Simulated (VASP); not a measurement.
# Ni3Se2: melt and quench, part 9 of 10

Aim: melt Ni3Se2, cool it fast and look at the structure left behind. The start is a cell from a database of measured crystal structures.

VASP 6.6.1, plane waves and PAW; the level of theory is named at each step.

So far. Step 2 (Relax the host): The run ended after 16 ionic steps, 0.081 eV below its first step, once forces and stress met EDIFFG = -0.02. Step 3 (Relax the host again, on a new basis): The start already met the threshold, so nothing moved.

The database entry behind the starting cell has ideal inner coordinates that were not refined, so it need not match the best structure at ambient conditions.

## 8. Going on with the relaxation

Level of this step: PBEsol, no spin polarisation; plane waves and PAW (Se, Ni) (VASP).

The relaxation goes on from its last finished geometry.

Contents of INCAR:

```
SYSTEM = Ni3Se2
PREC = Normal
ENCUT = 300
EDIFF = 1E-05
NELM = 120
ISMEAR = 0
SIGMA = 0.05
LREAL = Auto
ALGO = Fast
GGA = PS
LORBIT = 11
LWAVE = .FALSE.
LCHARG = .FALSE.
NCORE = 4
IBRION = 1
NSW = 60
ISIF = 2
EDIFFG = -0.03
POTIM = 0.3
MAXMIX = 40
ISYM = 0
```

Contents of POSCAR:

```
Ni3Se2
1.0
    6.0950970500      3.5190059200      4.8604972900
   -6.0950970500      3.5190059200      4.8604972900
    0.0000000000     -7.0380118500      4.8604972900
Se Ni
16 24
Direct
    0.2334970940      0.3318272704      0.3646222368
    0.3344580739      0.3156672546      0.7968386857
    0.3870196774      0.9112820686      0.3668812757
    0.4722661813      0.9338453307      0.9297785911
    0.9013618431      0.3616346029      0.3796246638
    0.8454379510      0.3979835536      0.9066209791
    0.8288083569      0.8268501748      0.4023760454
    0.7986351296      0.7813846621      0.8247732130
    0.0725248210      0.0632744559      0.0364832739
    0.0273115403      0.0895660879      0.6427408151
    0.0990524475      0.6480546024      0.1255126106
    0.1690247398      0.7315936938      0.6715111759
    0.5984685312      0.1785376352      0.1527366593
    0.5912892281      0.1676193127      0.5832257180
    0.5356333246      0.5557855695      0.0187608352
    0.6022028889      0.5681480835      0.4497834071
    0.2550388757      0.4575139782      0.0118707071
    0.3699416533      0.6857312754      0.5077927618
    0.9707759777      0.8787453934      0.1909723308
    0.2131626213      0.9727427948      0.8020169925
    0.6948795379      0.4315368995      0.2236410839
    0.4225718242      0.4021871912      0.5514117487
    0.6455015951      0.0089614925      0.3478284561
    0.3447643456      0.7016291853      0.8738238495
    0.3371113925      0.1591503407      0.0174256604
    0.2844658932      0.1405908464      0.5585189650
    0.2642690382      0.8674830185      0.1028817239
    0.4717489181      0.9281971395      0.6534634306
    0.8690841551      0.2194963714      0.1229512325
    0.8392574945      0.2783429691      0.6438306794
    0.7243487742      0.9411074061      0.0470032706
    0.5803257507      0.6627006096      0.7086159532
    0.1988294400      0.0824113066      0.2782075419
    0.0734077873      0.2705566968      0.8607976010
    0.4146189189      0.4876976903      0.2616152690
    0.0328782147      0.6027656397      0.8624848131
    0.9206485946      0.0915316736      0.3865955355
    0.7764004260      0.9713377817      0.6347132965
    0.8201219031      0.6518895790      0.0628955058
    0.6003756294      0.3867361021      0.7882022354
```

Contents of KPOINTS:

```
Automatic mesh
0
Gamma
2 2 2
0 0 0
```

Potentials, in the order of the species: Se and Ni (PBE family, release 64).

On the command line:

```console
mpirun -np 4 vasp_std
```

The program printed:

```text
[... set-up lines as in an earlier step ...]
 entering main loop
       N       E                     dE             d eps       ncg     rms          rms(c)
DAV:   1     0.235024798303E+04    0.23502E+04   -0.10051E+05  3216   0.128E+03
DAV:   2     0.104027867297E+03   -0.22462E+04   -0.21615E+04  3216   0.358E+02
DAV:   3    -0.206844771763E+03   -0.31087E+03   -0.28642E+03  3451   0.147E+02
DAV:   4    -0.231237496722E+03   -0.24393E+02   -0.23458E+02  3688   0.397E+01
DAV:   5    -0.232078070088E+03   -0.84057E+00   -0.83710E+00  3648   0.758E+00    0.488E+01
RMM:   6    -0.246810265815E+03   -0.14732E+02   -0.38325E+02  3216   0.735E+01    0.587E+01
RMM:   7    -0.214645348060E+03    0.32165E+02   -0.10604E+02  3216   0.430E+01    0.189E+01
RMM:   8    -0.232649863388E+03   -0.18005E+02   -0.13518E+01  3216   0.121E+01    0.679E+01
RMM:   9    -0.219490160691E+03    0.13160E+02   -0.27978E+01  3303   0.174E+01    0.288E+01
RMM:  10    -0.214748876278E+03    0.47413E+01   -0.66733E+00  3216   0.943E+00    0.138E+01
RMM:  11    -0.214290488971E+03    0.45839E+00   -0.26872E+00  3217   0.548E+00    0.166E+01
RMM:  12    -0.213946936302E+03    0.34355E+00   -0.21910E+00  3216   0.503E+00    0.131E+01
RMM:  13    -0.213124621136E+03    0.82232E+00   -0.77302E-01  3216   0.344E+00    0.757E+00
RMM:  14    -0.212968532186E+03    0.15609E+00   -0.12423E-01  3216   0.104E+00    0.674E+00
RMM:  15    -0.212830180332E+03    0.13835E+00   -0.62987E-02  3228   0.703E-01    0.595E+00
RMM:  16    -0.212761555757E+03    0.68625E-01   -0.43525E-02  3237   0.492E-01    0.557E+00
RMM:  17    -0.212502304695E+03    0.25925E+00   -0.23095E-01  4421   0.985E-01    0.272E+00
RMM:  18    -0.212468566402E+03    0.33738E-01   -0.47142E-02  3388   0.591E-01    0.212E+00
RMM:  19    -0.212439991903E+03    0.28574E-01   -0.48637E-02  3488   0.586E-01    0.798E-01
RMM:  20    -0.212439527999E+03    0.46390E-03   -0.16428E-02  3217   0.371E-01    0.721E-01
RMM:  21    -0.212438036949E+03    0.14910E-02   -0.75956E-03  3216   0.312E-01    0.454E-01
RMM:  22    -0.212437524763E+03    0.51219E-03   -0.29283E-03  3221   0.165E-01    0.301E-01
RMM:  23    -0.212437140273E+03    0.38449E-03   -0.14300E-03  3221   0.121E-01    0.127E-01
RMM:  24    -0.212437160412E+03   -0.20139E-04   -0.61124E-04  3349   0.599E-02    0.108E-01
RMM:  25    -0.212437168104E+03   -0.76916E-05   -0.17783E-04  3099   0.403E-02    0.911E-02
RMM:  26    -0.212437148770E+03    0.19334E-04   -0.92018E-05  2894   0.266E-02    0.673E-02
RMM:  27    -0.212437130799E+03    0.17971E-04   -0.12405E-04  3230   0.250E-02    0.462E-02
RMM:  28    -0.212437132139E+03   -0.13402E-05   -0.30417E-05  2197   0.129E-02
   1 F= -.21243713E+03 E0= -.21242122E+03  d E =-.212437E+03
 BRION: g(F)=  0.139E-02 g(S)=  0.000E+00
 bond charge predicted
       N       E                     dE             d eps       ncg     rms          rms(c)
DAV:   1    -0.212438080721E+03   -0.94992E-03   -0.12155E-01  3405   0.752E-01    0.804E-02
RMM:   2    -0.212438265911E+03   -0.18519E-03   -0.19043E-03  3216   0.156E-01    0.749E-02
RMM:   3    -0.212438407025E+03   -0.14111E-03   -0.65456E-04  3216   0.817E-02    0.146E-01
RMM:   4    -0.212438287799E+03    0.11923E-03   -0.20616E-04  3217   0.552E-02    0.394E-02
RMM:   5    -0.212438288076E+03   -0.27689E-06   -0.61375E-05  3018   0.254E-02
   2 F= -.21243829E+03 E0= -.21242240E+03  d E =-.115594E-02
[...]
3 F= -.21243934E+03 E0= -.21242346E+03  d E =-.105420E-02
[...]
4 F= -.21244023E+03 E0= -.21242437E+03  d E =-.886437E-03
[...]
5 F= -.21244121E+03 E0= -.21242538E+03  d E =-.979081E-03
 BRION: g(F)=  0.182E-03 g(S)=  0.000E+00 retain N=  1 mean eig= 6.98
 eig:   6.981
 bond charge predicted
       N       E                     dE             d eps       ncg     rms          rms(c)
DAV:   1    -0.212441499518E+03   -0.29662E-03   -0.59407E-02  3360   0.517E-01    0.357E-02
RMM:   2    -0.212441535968E+03   -0.36450E-04   -0.49571E-04  3216   0.813E-02    0.184E-02
RMM:   3    -0.212441547765E+03   -0.11797E-04   -0.10864E-04  3225   0.288E-02    0.250E-02
RMM:   4    -0.212441546737E+03    0.10285E-05   -0.20843E-05  1866   0.162E-02
   6 F= -.21244155E+03 E0= -.21242573E+03  d E =-.338941E-03
 BRION: g(F)=  0.153E-03 g(S)=  0.000E+00
 BRIONS problems: POTIM should be increased
 retain N=  1 mean eig= 8.63
 eig:   8.633
 reached required accuracy - stopping structural energy minimisation
```

The job ended after 2.9 min (4 MPI ranks of AMD EPYC 9R14 (Zen 4), shared host; peak memory 0.67 GiB; 11 min of CPU time).

Parts of OUTCAR (step 8):

```text
   NELECT =     336.0000    total number of electrons

 E-fermi :   6.5693

 k-point     1 :       0.0000    0.0000    0.0000
  band No.  band energies     occupation
    ...
    164       6.3466      2.00000
    165       6.3917      2.00000
    166       6.4492      1.99932
    167       6.4825      1.98600
    168       6.5834      0.68978
    169       6.6406      0.04395
    170       6.6893      0.00069
    171       6.7098      0.00007
    172       6.8013      0.00000
    173       6.8558      0.00000
    ...

  Total      -10.0796609    -12.1270690    -14.8890268     -1.1012438      7.0912969      1.3282346
  in kB      -25.8180789    -31.0623172    -38.1368057     -2.8207297     18.1636729      3.4021447
  external PRESSURE =     -31.6724006 kB  Pullay stress =       0.0000000 kB

 POSITION                                       TOTAL-FORCE (eV/Angst)
 -----------------------------------------------------------------------------------
     -0.59785     -0.58220      4.51894         0.003074     -0.010029      0.005103
      0.11570     -3.31858      7.03623         0.006625      0.002235      0.001436
     -3.19964      1.98318      8.09519        -0.006285     -0.009755      0.001345
     -2.81132     -1.59945     11.35460         0.001071     -0.012858      0.009703
      3.28704      1.77129      7.99257        -0.008178      0.002198      0.009181
      2.72909     -2.00224     10.44928         0.001566      0.011157     -0.003007
      0.01275      2.99785     10.00286         0.003630      0.008038     -0.006131
      0.10473     -0.24740     11.68854        -0.005449     -0.007516      0.008315
      0.05361      0.22412      0.83561        -0.007539     -0.001718     -0.004176
     -0.37869     -4.11347      3.69071         0.001997      0.003696     -0.004303
     -3.34285      1.74354      4.24405         0.005092     -0.002501     -0.001899
     -3.42858     -1.55874      7.63993        -0.002973      0.000075     -0.000727
      2.56176      1.65975      4.52055         0.002169      0.000703      0.003800
      2.58670     -1.43040      6.51675         0.010680     -0.002084     -0.002051
     -0.11933      3.70940      5.39242         0.006775     -0.002714     -0.007852
      0.20764      0.95522      7.87396        -0.005926      0.000353     -0.005603
     -1.23893      2.42641      3.51643        -0.008608      0.012359     -0.003447
     -1.92490      0.14052      7.60065        -0.001441     -0.003743     -0.000688
      0.56310      5.16287      9.91912         0.012137      0.003003      0.004111
     -4.63116     -1.46921      9.66171         0.003568     -0.001579     -0.002914
      1.60373      2.38665      6.56417        -0.005898     -0.010233      0.001934
      0.12520     -0.97955      6.69036         0.007726     -0.000316     -0.000845
      3.88066     -0.14790      4.87162        -0.000145     -0.002642     -0.000614
     -2.17506     -2.46567      9.33290         0.004627      0.007280     -0.000008
[...]
-----------------------------------------------------------------------------------
    total drift:                               -0.022640     -0.014442      0.033325

  FREE ENERGIE OF THE ION-ELECTRON SYSTEM (eV)
  ---------------------------------------------------
  free  energy   TOTEN  =      -212.4415467367 eV

  energy  without entropy=     -212.4099033087  energy(sigma->0) =     -212.42572502

[... 6 parts as in an earlier step ...]

[... 9 further parts left out ...]
```

Step by step:

```
step  energy less that of the first step (eV)  largest force (eV/Å)
   1                                   0.0000                0.0728
   2                                  -0.0012                0.0525
   3                                  -0.0022                0.0450
   4                                  -0.0031                0.0364
   5                                  -0.0041                0.0303
   6                                  -0.0044                0.0276
```

The atoms that moved most (Å):

```
atom      dx      dy      dz  length
Ni36  -0.013   0.001  -0.003   0.014
 Se5  -0.003  -0.001   0.009   0.009
Ni28   0.006  -0.007   0.001   0.009
Ni31  -0.002  -0.005   0.007   0.009
Se14   0.004   0.004  -0.007   0.009
Ni38   0.007   0.003  -0.003   0.008
Ni29  -0.004   0.007   0.001   0.008
Ni35  -0.007  -0.002  -0.001   0.007
```

The relaxed structure:

```xyz
40
Lattice="6.0951 3.5190 4.8605 -6.0951 3.5190 4.8605 0.0000 -7.0380 4.8605" Properties=species:S:1:pos:R:3 pbc="T T T"
Se   -0.5978   -0.5822    4.5189
Se    0.1157   -3.3186    7.0362
Se   -3.1996    1.9832    8.0952
Se   -2.8113   -1.5994   11.3546
Se    3.2870    1.7713    7.9926
Se    2.7291   -2.0022   10.4493
Se    0.0128    2.9978   10.0029
Se    0.1047   -0.2474   11.6885
Se    0.0536    0.2241    0.8356
Se   -0.3787   -4.1135    3.6907
Se   -3.3428    1.7435    4.2440
Se   -3.4286   -1.5587    7.6399
Se    2.5618    1.6597    4.5205
Se    2.5867   -1.4304    6.5168
Se   -0.1193    3.7094    5.3924
Se    0.2076    0.9552    7.8740
Ni   -1.2389    2.4264    3.5164
Ni   -1.9249    0.1405    7.6007
Ni    0.5631    5.1629    9.9191
Ni   -4.6312   -1.4692    9.6617
Ni    1.6037    2.3867    6.5642
Ni    0.1252   -0.9796    6.6904
Ni    3.8807   -0.1479    4.8716
Ni   -2.1751   -2.4657    9.3329
Ni    1.0819    1.6240    2.4920
Ni    0.8795   -2.4384    4.7781
Ni   -3.6789    3.2580    5.9966
Ni   -2.7765    0.3203    9.9820
Ni    3.9556    2.9720    5.8894
Ni    3.4226   -0.5953    8.5628
Ni   -1.3234    5.5245    8.3302
Ni   -0.5023   -0.6096    9.4869
Ni    0.7069   -0.9691    2.7210
Ni   -1.2012   -4.8490    5.8596
Ni   -0.4523    1.3323    5.6558
Ni   -3.4866   -3.8321    7.2785
Ni    5.0507    0.8469    6.7980
Ni   -1.1810    1.6863   11.5766
Ni    1.0295    4.7360    7.4624
Ni    1.3069   -2.0700    8.6288
```

Numbers from this step:

```
electronic cycles       : 51
free energy (TOTEN)     : -212.4415 eV
energy at zero smearing : -212.4257 eV
Fermi energy            : 6.569 eV
```

The run ended after 6 ionic steps, 0.004 eV below its first step, once the forces on the free atoms met EDIFFG = -0.03.

(Continued in part 10 of 10.)

[Lines on the potential files, build, host, timing and source positions are cut from VASP's logs without a mark.]

[Logs are printed without paths, hosts, clocks, repeated set-up lines and the standing remarks that a program may print on its own settings, such as how far it seeks lower states.]

[Hosts, paths, dates, database ids (printed as entryN), source tags and the programs' standing remarks are cut or masked in the printed files.]

[Runs that stopped without an error message from VASP are left out.]
